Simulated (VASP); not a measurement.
The system is InSb.

```
In Sb
1.0
     0.00000    3.31661    3.31661
     3.31661    0.00000    3.31661
     3.31661    3.31661    0.00000
In Sb
1 1
Cartesian
  1.6583 1.6583 1.6583
  0.0000 0.0000 0.0000
```

The cell is a database's computed one, not the measured one.

| Property | Result |
| --- | --- |
| Program | VASP 6.6.1 |
| Task | relaxation of cell and atoms |
| Functional | PBEsol |
| Potentials or basis | VASP PAW PBE potentials, recommended |
| Cutoff | 200 eV |
| k mesh | 9 × 9 × 9 |
| Occupations | gaussian, width 0.02 eV |
| Spin | no spin polarisation |

At the start: pressure -9.6 GPa; volume 36.48 Å³/atom.

Where does the relaxation end?

After 4 steps the energy has fallen by 120.9 meV/atom and the volume is 32.53 Å³/atom (-10.8 %); space group F-43m (No. 216).

Step by step:
| step | energy change (eV) | largest force (eV/Å) | pressure (GPa) | volume (Å³) |
| --- | --- | --- | --- | --- |
| 1 | 0.0000 | 0.0000 | -9.59 | 72.96 |
| 2 | 0.5796 | 0.0000 | 23.62 | 52.25 |
| 3 | -0.2415 | 0.0000 | -0.38 | 65.33 |
| 4 | -0.2419 | 0.0000 | -0.02 | 65.06 |

Final structure:
```yaml
crystal:
  lattice:
    - [0.00000, 3.19220, 3.19220]
    - [3.19220, 0.00000, 3.19220]
    - [3.19220, 3.19220, 0.00000]
  atoms:
    - { symbol: In, position: [0.25000, 0.25000, 0.25000] }
    - { symbol: Sb, position: [0.00000, 0.00000, 0.00000] }
```

Caveat: the PAW data sets were made with another functional, which shifts forces and pressure a little.

The PBEsol cell relaxation behind this (2 atoms in its input) took 43 s (wall time) on one MPI rank of AMD EPYC 9R14 (Zen 4). Launch command: `mpirun -np 1 vasp_std > vasp.out`. The host was shared with other jobs, which can slow a run.

Follow-up:

There is a fault in the input of the VASP run above. ENCUT = 200 eV lies below the default cutoff (ENMAX) of the In_d potential. An incomplete basis shows most in the stress, where it acts as a false pressure (Pulay stress), and so also in a relaxed cell. The usual choice for stresses is about 1.3 times the largest ENMAX.

The run was repeated with this line in the INCAR, and nothing else changed:

```
ENCUT = 320
```

|  | first run | second run |
| --- | --- | --- |
| relaxed volume per atom (Å³) | 32.53 | 34.47 |
| relaxed length of the first cell vector (Å) | 4.514 | 4.602 |

With the change the relaxed volume per atom grows by 1.94 Å³ (6.0 %). As far as this setting goes, the second run's values are the better ones. The other settings and the input cell are as before, and weren't tested.

Both runs used VASP 6.6.1, the later one in a build with local bug fixes that don't change this comparison. The second took 31 s on one core of an Intel Xeon 6975P-C, on a shared host.
